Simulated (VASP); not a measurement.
# Be3ZnTe4 (P1) in VASP: relaxation of cell and atoms with PBE

Aim: the relaxation of cell and atoms of Be3ZnTe4 with PBE.

Program: VASP 6.6.1. These are calculated values, not measurements. Logs are shortened: lines on timing, memory, paths and dates and some standing lists are left out, and cuts for length are marked.

## 1. Starting point

The typed cell holds 8 atoms: a = 7.106 Å, b = 7.183 Å, c = 7.097 Å, α = 133.43°, β = 131.62°, γ = 69.62°.

The cell was built by a generator and needn't be a form met in nature.

## 2. Relaxation of cell and atoms, PBE

INCAR reads:

```
PREC     = Normal         # precision mode
ENCUT    = 520            # plane-wave cutoff, eV
EDIFF    = 1E-5           # SCF threshold, eV
ISMEAR   = 0              # smearing method
SIGMA    = 0.05           # smearing width, eV
LREAL    = Auto         
LASPH    = T              # aspherical terms in the spheres
NELM     = 80             # most SCF steps
ALGO     = Fast           # electronic algorithm
ISIF     = 3              # what is computed and relaxed
LWAVE    = F              # write WAVECAR
LCHARG   = F              # write CHGCAR
GGA      = PE             # functional
IBRION   = 2              # ionic algorithm
NSW      = 110            # ionic steps
EDIFFG   = -0.03          # ionic threshold
ISYM     = 0            
KPAR     = 2
```

KPOINTS reads:

```
Automatic mesh
0
Gamma
  4 4 4
```

POSCAR reads:

```
Be3ZnTe4
1.0
   -2.8032110700      2.9161544800      5.8422721900
    2.8766012400     -2.9380725800      5.8900611000
    2.7690213300      2.9038828500     -5.8532622300
Be Zn Te
3 1 4
Direct
    0.4970237100      0.4869782800      0.9840399600
    0.7398251500      0.2243931200      0.4895864400
    0.2493499900      0.7386415400      0.4853354000
    0.9992478300      0.0040484300      0.0184014700
    0.1217033700      0.1227409600      0.4986773500
    0.6176921400      0.5889435500      0.4766529800
    0.8551914400      0.3672097900      0.9999979800
    0.4172875700      0.8354712300      0.9647479700
```

Potentials or basis: VASP PAW PBE potentials, release 64 (Be, Zn, Te).

Launch:

```sh
$ cat potpaw_PBE.64/Be/POTCAR potpaw_PBE.64/Zn/POTCAR potpaw_PBE.64/Te/POTCAR > POTCAR
$ mpirun -np 2 vasp_std > vasp.out
```

OUTCAR:

```text
PREC = Normal
   ENCUT = 520
   EDIFF = 1E-5
   ISMEAR = 0
   LREAL = Auto
   LASPH = T
   NELM = 80
   ISIF = 3
   GGA = PE
   IBRION = 2
   NSW = 110
   EDIFFG = -0.03
   ISYM = 0

 ion  position               nearest neighbor table
   1  0.497  0.487  0.984-   7 2.34   8 2.45   5 2.47   6 2.54
   2  0.740  0.224  0.490-   8 2.40   6 2.50   5 2.52   7 2.53
   3  0.249  0.739  0.485-   8 2.33   6 2.48   5 2.54   7 2.57
   4  0.999  0.004  0.018-   5 2.38   7 2.51   6 2.65   8 2.97
   5  0.122  0.123  0.499-   4 2.38   1 2.47   2 2.52   3 2.54
   6  0.618  0.589  0.477-   3 2.48   2 2.50   1 2.54   4 2.65   8 3.68
   7  0.855  0.367  1.000-   1 2.34   4 2.51   2 2.53   3 2.57
   8  0.417  0.835  0.965-   3 2.33   2 2.40   1 2.45   4 2.97   6 3.68

IMPORTANT INFORMATION: All symmetrisations will be switched off!
NOSYMM: (Re-)initialisation of all symmetry stuff for point group C_1.

----------------------------------------------------------------------------------------

                                     Primitive cell

  volume of cell :     192.7336

  direct lattice vectors                    reciprocal lattice vectors
    -2.803211070  2.916154480  5.842272190     0.000483890  0.171984597  0.085552808
     2.876601240 -2.938072580  5.890061100     0.176587244  0.001196227  0.084132152
     2.769021330  2.903882850 -5.853262230     0.178180412  0.172865428 -0.000791642

  length of vectors
     7.105919617  7.183308774  7.096526859     0.192089090  0.195608550  0.248256605

  position of ions in fractional coordinates (direct lattice)
     0.497023710  0.486978280  0.984039960
     0.739825150  0.224393120  0.489586440
     0.249349990  0.738641540  0.485335400
     0.999247830  0.004048430  0.018401470
     0.121703370  0.122740960  0.498677350
     0.617692140  0.588943550  0.476652980
     0.855191440  0.367209790  0.999997980
     0.417287570  0.835471230  0.964747970

  ion indices of the primitive-cell ions
   primitive index   ion index
                 1           1
                 2           2
                 3           3
                 4           4
                 5           5
                 6           6
                 7           7
                 8           8

----------------------------------------------------------------------------------------

 KPOINTS: Automatic mesh

Automatic generation of k-mesh.
 Grid dimensions read from file:
 generate k-points for:    4    4    4

 Generating k-lattice:

  Cartesian coordinates                     Fractional coordinates (reciprocal lattice)
     0.000120972  0.042996149  0.021388202     0.250000000  0.000000000 -0.000000000
     0.044146811  0.000299057  0.021033038     0.000000000  0.250000000  0.000000000
     0.044545103  0.043216357 -0.000197911     0.000000000 -0.000000000  0.250000000

  Length of vectors
     0.048022273  0.048902137  0.062064151

  Shift w.r.t. Gamma in fractional coordinates (k-lattice)
     0.000000000  0.000000000  0.000000000

 Subroutine IBZKPT returns following result:
 ===========================================

 Found     36 irreducible k-points:

 Following reciprocal coordinates:
            Coordinates               Weight
  0.000000  0.000000  0.000000      1.000000
  0.250000 -0.000000  0.000000      2.000000
  0.500000 -0.000000  0.000000      1.000000
 -0.000000  0.250000  0.000000      2.000000
  0.250000  0.250000  0.000000      2.000000
  0.500000  0.250000  0.000000      2.000000
[... 16 lines left out ...]
 -0.000000 -0.250000  0.250000      2.000000
  0.250000 -0.250000  0.250000      2.000000
 [... further k-points ...]
   k-points           NKPTS =     36   k-points in BZ     NKDIM =     36   number of bands    NBANDS=     26
   number of dos      NEDOS =    301   number of ions     NIONS =      8
   total plane-waves  NPLWV =  64000
   dimension x,y,z NGX =    40 NGY =   40 NGZ =   40
   dimension x,y,z NGXF=    80 NGYF=   80 NGZF=   80
   ions per type =               3   1   4
   NGX,Y,Z   is equivalent  to a cutoff of   9.36,  9.26,  9.37 a.u.
   NGXF,Y,Z  is equivalent  to a cutoff of  18.72, 18.51, 18.74 a.u.
 SYSTEM =  unknown system
   PREC   = normal    normal or accurate (medium, high low for compatibility)
   ISTART =      0    job   : 0-new  1-cont  2-samecut
   ICHARG =      2    charge: 1-file 2-atom 10-const
   ISPIN  =      1    spin polarized calculation?
   LNONCOLLINEAR =      F non collinear calculations
   LSORBIT =      F    spin-orbit coupling
   LASPH  =      T    aspherical Exc in radial PAW
   ENCUT  =  520.0 eV  38.22 Ry    6.18 a.u.  13.21 13.36 13.19*2*pi/ulx,y,z
   NELM   =     80;   NELMIN=  2; NELMDL= -5     # of ELM steps
   EDIFF  = 0.1E-04   stopping-criterion for ELM
   LREAL  =      T    real-space projection
   EDIFFG = -.3E-01   stopping-criterion for IOM
   NSW    =    110    number of steps for IOM
   IBRION =      2    ionic relax: 0-MD 1-quasi-New 2-CG
   NFREE  =      1    steps in history (QN), initial steepest desc. (CG)
   ISIF   =      3    stress and relaxation
   ISYM   =      0    0-nonsym 1-usesym 2-fastsym
   POTIM  = 0.5000    time-step for ionic-motion
   TEBEG  =    0.0;   TEEND  =   0.0 temperature during run
   PSTRESS=    0.0 pullay stress
   NELECT =      42.0000    total number of electrons
   NUPDOWN=      -1.0000    fix difference up-down
   EMIN   =  10.00;   EMAX   =-10.00  energy-range for DOS
   EFERMI =   0.00;   METHOD = LEGACY
   ISMEAR =     0;   SIGMA  =   0.05  broadening in eV -4-tet -1-fermi 0-gaus
   EFERMI_NEDOS =   21; number of points for ismear=-14 and -15
   IALGO  =     68    algorithm
   IMIX   =      4    mixing-type and parameters
     AMIX     =   0.40;   BMIX     =  1.00
     AMIX_MAG =   1.60;   BMIX_MAG =  1.00
  volume/ion in A,a.u.               =      24.09       162.58
  Fermi-wavevector in a.u.,A,eV,Ry     =   0.985157  1.861677 13.204922  0.970534
  Thomas-Fermi vector in A             =   2.116443
   LORBIT       =      0    0 simple, 1 ext, 2 COOP (PROOUT), +10 PAW based schemes
   GGA     = PE    functional components
   LHFCALC =     F    Hartree Fock is set to
   AEXX    =    0.0000 exact exchange contribution
   IVDW    =     0    specifies the selected vdW correction
   LEPSILON=     F    determine dielectric tensor
   LRPA    =     F    only Hartree local field effects (RPA)
 conjugate gradient relaxation of ions
 non-spin polarized calculation
 RMM-DIIS sequential band-by-band and
 Gauss-broadening in eV      SIGMA  =   0.05
  energy-cutoff  :      520.00
  volume of cell :      192.73
 maximum number of plane-waves:      5206
   NGX = 27   NGY = 27   NGZ = 27

--------------------------------------- Ionic step        1  -------------------------------------------

 number of electron      41.9999995 magnetization

 Free energy of the ion-electron system (eV)
  ---------------------------------------------------
  entropy T*S    EENTRO =        -0.00000000
  ext. energy  EPLUGINS =         0.00000000
  ---------------------------------------------------
  free energy    TOTEN  =       -27.16563683 eV

  energy without entropy =      -27.16563683  energy(sigma->0) =      -27.16563683

 E-fermi :   4.8945     XC(G=0):  -8.9921

 val. band max:        4.6839866708   @ k =   0.0000   0.0000   0.0000
 cond. band min:       6.3392411891   @ k =   0.5000   0.5000   0.5000
 fundamental gap:      1.6552545183
 Fermi energy:         4.8944704153

 k-point     1 :       0.0000    0.0000    0.0000
  band No.  band energies     occupation
      1      -7.7217      2.00000
      2      -6.2549      2.00000
      3      -6.0556      2.00000
      4      -5.8739      2.00000
      5      -2.5342      2.00000
      6      -2.5122      2.00000
[... 685 lines left out ...]
     25       8.4491      0.00000
     26       9.3378      0.00000

 [... further k-points ...]

------------------------ aborting loop because EDIFF is reached ----------------------------------------

  FORCE on cell =-STRESS in cart. coord.  units (eV):
  Direction    XX          YY          ZZ          XY          YZ          ZX
  --------------------------------------------------------------------------------------
  -------------------------------------------------------------------------------------
  Total        3.3873291      2.3450352      1.1142193      1.5971855     -1.9362413     -1.4842287
  in kB       28.1585704     19.4940719      9.2624075     13.2772633    -16.0958043    -12.3382634
  external PRESSURE =      18.9716833 kB  Pullay stress =       0.0000000 kB
[... 107 lines left out ...]
  FREE ENERGIE OF THE ION-ELECTRON SYSTEM (eV)
  ---------------------------------------------------
  free  energy   TOTEN  =       -27.7228537272 eV

  energy  without entropy=      -27.7228537272  energy(sigma->0) =      -27.72285373

[... ionic steps 4 to 15 ...]

--------------------------------------- Ionic step       16  -------------------------------------------

 number of electron      41.9999987 magnetization

------------------------ aborting loop because EDIFF is reached ----------------------------------------

  FORCE on cell =-STRESS in cart. coord.  units (eV):
  Direction    XX          YY          ZZ          XY          YZ          ZX
  --------------------------------------------------------------------------------------
  -------------------------------------------------------------------------------------
  Total       -0.0061150      0.0084808     -0.0646617      0.0242936     -0.0680882     -0.0407113
  in kB       -0.0502954      0.0697541     -0.5318394      0.1998137     -0.5600220     -0.3348482
  external PRESSURE =      -0.1707936 kB  Pullay stress =       0.0000000 kB
[... 69 lines left out ...]
  energy  without entropy=      -27.9639863907  energy(sigma->0) =      -27.96398639

--------------------------------------- Ionic step       18  -------------------------------------------

 number of electron      41.9999986 magnetization

 Free energy of the ion-electron system (eV)
  ---------------------------------------------------
  entropy T*S    EENTRO =        -0.00000000
  ext. energy  EPLUGINS =         0.00000000
  ---------------------------------------------------
  free energy    TOTEN  =       -27.96436365 eV

  energy without entropy =      -27.96436365  energy(sigma->0) =      -27.96436365

 E-fermi :   4.5573     XC(G=0):  -8.9483

 val. band max:        4.3244019591   @ k =   0.0000   0.0000   0.0000
 cond. band min:       6.3252957043   @ k =   0.5000   0.5000   0.5000
 fundamental gap:      2.0008937452
 Fermi energy:         4.5572911778

 k-point     1 :       0.0000    0.0000    0.0000
  band No.  band energies     occupation
      1      -7.6966      2.00000
      2      -6.1208      2.00000
      3      -6.0903      2.00000
      4      -6.0899      2.00000
      5      -2.3660      2.00000
      6      -2.3648      2.00000
[... 685 lines left out ...]
     25       8.3456      0.00000
     26       9.3200      0.00000

 [... further k-points ...]

------------------------ aborting loop because EDIFF is reached ----------------------------------------

  FORCE on cell =-STRESS in cart. coord.  units (eV):
  Direction    XX          YY          ZZ          XY          YZ          ZX
  --------------------------------------------------------------------------------------
  -------------------------------------------------------------------------------------
  Total       -0.0498491     -0.0385000     -0.0607855      0.0014474      0.0133440      0.0176472
  in kB       -0.4097796     -0.3164858     -0.4996818      0.0118981      0.1096929      0.1450669
  external PRESSURE =      -0.4086491 kB  Pullay stress =       0.0000000 kB
[... 23 lines left out ...]
  FREE ENERGIE OF THE ION-ELECTRON SYSTEM (eV)
  ---------------------------------------------------
  free  energy   TOTEN  =       -27.9643636529 eV

  energy  without entropy=      -27.9643636529  energy(sigma->0) =      -27.96436365

 reached required accuracy - stopping structural energy minimisation
```

Wall time 4.4 min (2 MPI ranks of Intel Xeon 6975P-C (Granite Rapids), shared host); peak memory 0.32 GiB.

Results:

| Item | Value |
| --- | --- |
| Free energy | -27.9644 eV |
| Relaxed volume | 24.36 Å³/atom |
| Relaxed cell | a = 7.095 Å, b = 7.095 Å, c = 7.098 Å, α = 131.73°, β = 131.74°, γ = 70.66° |
| Space group after relaxing (to 0.05 Å) | I-42m (No. 121) |
| Energy gained by relaxing | 99.8 meV/atom |
| Ionic steps | 18 |
| Pressure after relaxing | 0.0 GPa |
| Largest force after relaxing | 0.023 eV/Å |
| Band gap on the k mesh | 2.00 eV, indirect (least direct gap 2.10 eV) |

Forces on the atoms (eV/Å):
```
Be   0.001 -0.002  0.005
Be   0.000  0.004  0.011
Be  -0.005 -0.002 -0.007
Zn   0.002  0.001 -0.001
Te  -0.015 -0.002  0.009
Te  -0.009 -0.001 -0.002
Te   0.007 -0.002 -0.001
Te   0.018  0.004 -0.014
```

Step by step:
| step | energy change (eV) | largest force (eV/Å) | pressure (GPa) | volume (Å³) |
| --- | --- | --- | --- | --- |
| 1 | 0.0000 | 2.4544 | 1.90 | 192.73 |
| 2 | -0.5460 | 1.0893 | -1.35 | 200.73 |
| 3 | -0.5572 | 0.9391 | -1.71 | 202.38 |
| 4 | -0.7244 | 0.4786 | -0.40 | 196.06 |
| 5 | -0.7462 | 0.4583 | 0.41 | 193.07 |
| 6 | -0.7760 | 0.2250 | 0.02 | 194.36 |
| 7 | -0.7806 | 0.2182 | -0.09 | 195.13 |
| 8 | -0.7907 | 0.1255 | -0.11 | 195.13 |
| 9 | -0.7920 | 0.1181 | -0.14 | 195.13 |
| 10 | -0.7955 | 0.0809 | 0.10 | 194.29 |
| 11 | -0.7962 | 0.0640 | 0.17 | 193.82 |
| 12 | -0.7951 | 0.0704 | 0.48 | 192.90 |
| 13 | -0.7963 | 0.0577 | 0.27 | 193.61 |
| 14 | -0.7983 | 0.0486 | 0.03 | 194.47 |
| 15 | -0.7984 | 0.0492 | 0.04 | 194.58 |
| 16 | -0.7983 | 0.0584 | -0.02 | 194.79 |
| 17 | -0.7983 | 0.0523 | 0.03 | 194.64 |
| 18 | -0.7987 | 0.0227 | -0.04 | 194.90 |

Final structure:
```cif
data_structure
_symmetry_space_group_name_H-M 'P 1'
_symmetry_Int_Tables_number 1
_cell_length_a 7.0949
_cell_length_b 7.0949
_cell_length_c 7.0984
_cell_angle_alpha 131.731
_cell_angle_beta 131.741
_cell_angle_gamma 70.661
_cell_volume 194.90
loop_
_atom_site_label
_atom_site_type_symbol
_atom_site_fract_x
_atom_site_fract_y
_atom_site_fract_z
_atom_site_occupancy
Be1 Be 0.50003 0.48352 0.99031 1
Be2 Be 0.74862 0.23317 0.48884 1
Be3 Be 0.24938 0.73368 0.48904 1
Zn1 Zn 0.00082 0.98401 0.99104 1
Te1 Te 0.13317 0.11768 0.51856 1
Te2 Te 0.60549 0.58974 0.46245 1
Te3 Te 0.86586 0.37767 0.98903 1
Te4 Te 0.39395 0.84896 0.98817 1
```

Caveat: spin-orbit coupling is left out, which moves the levels of the heavy elements. A k mesh can miss the band edges.

Follow-up:

There is a warning in the output of the VASP run above:

```
You have a (more or less) 'small supercell' and for smaller cells
it is recommended to use the reciprocal-space projection scheme!
The real-space optimization is not efficient for small cells and it
is also less accurate ...
Therefore, set LREAL=.FALSE. in the INCAR file.
```

LREAL = Auto evaluates the projectors on a real-space grid. That approximation is meant to save time in large cells, and LREAL = .FALSE. avoids its error.

The run was repeated with this line in the INCAR, all else as before:

```
LREAL = .FALSE.
```

The warning no longer appears.

|  | first run | second run |
| --- | --- | --- |
| energy per atom, σ → 0 (eV) | -3.4955 | -3.4950 |
| relaxed volume per atom (Å³) | 24.36 | 24.33 |
| relaxed length of the first cell vector (Å) | 7.095 | 7.092 |
| relaxed length of the second cell vector (Å) | 7.095 | 7.091 |
| relaxed length of the third cell vector (Å) | 7.098 | 7.093 |
| gap on the k mesh (eV) | 2.00 | 2.00 |

Here the values hardly move, which could only be known by checking.

Both runs used VASP 6.6.1, the later one in a build with local bug fixes. The second took 9.5 min on one core of an Intel Xeon 6975P-C, on a shared host.
